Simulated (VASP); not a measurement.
Crystal: MgO (ke600).

```
CELL_PARAMETERS angstrom
0.00000 2.08045 2.08045
2.08045 0.00000 2.08045
2.08045 2.08045 0.00000
ATOMIC_POSITIONS crystal
Mg 0.00000 0.00000 0.00000
O 0.50000 0.50000 0.50000
```

Base run:

* Program: VASP 6.6.1
* Functional: LDA
* Potentials or basis: VASP PAW LDA potentials, release 64 (Mg_sv, O)
* Cutoff: 600 eV
* k mesh: 10 × 10 × 10
* Occupations: gaussian, width 0.02 eV
* Spin: no spin polarisation

Its results: band gap on the k mesh 5.04 eV, direct; pressure 0.2 GPa.

Question: The run is repeated on the same cell with these changes: potentials or basis from VASP PAW LDA potentials, release 64 (Mg_sv, O) to VASP PAW LDA potentials, release 64 (Mg, O); cutoff from 600 eV to 520 eV; further incar settings from ALGO = Normal; EDIFF = 1e-06; NBANDS = 15 to ALGO = Normal; EDIFF = 1e-07; NBANDS = 11; valence electrons from 16 to 8. What comes out?

Answer: Band gap on the k mesh 5.02 eV, direct; pressure -1.9 GPa.

Caveats: the cutoff is under 1.25 times the usual one of these potentials, so pressure, stress and relaxed cells hold a basis-set (Pulay) error (some runs).


Follow-up:

A setting needs another look in one of the VASP runs behind these results (MgO, LDA, 10×10×10 mesh, Mg_sv). ENCUT = 600 eV leaves little margin over the default cutoff (ENMAX) of the Mg_sv potential. An incomplete basis shows most in the stress, where it acts as a false pressure (Pulay stress), and so also in a relaxed cell. The usual choice for stresses is about 1.3 times the largest ENMAX.

The run was repeated with this line in the INCAR, and nothing else changed:

```
ENCUT = 650
```

|  | first run | second run |
| --- | --- | --- |
| pressure (GPa) | 0.17 | -0.21 |
| gap on the k mesh (eV) | 5.04 | 5.04 |

With the change the pressure falls by 0.38 GPa. As far as this setting goes, the second run's values are the better ones. The other settings and the input cell are as before, and weren't tested.

Both runs used VASP 6.6.1, the later one in a build with local bug fixes that don't change this comparison. The second took 7.2 s on one core of an Intel Xeon 6975P-C, on a shared host.

Launch command of the runs: `mpirun -np 1 vasp_std > vasp.out`
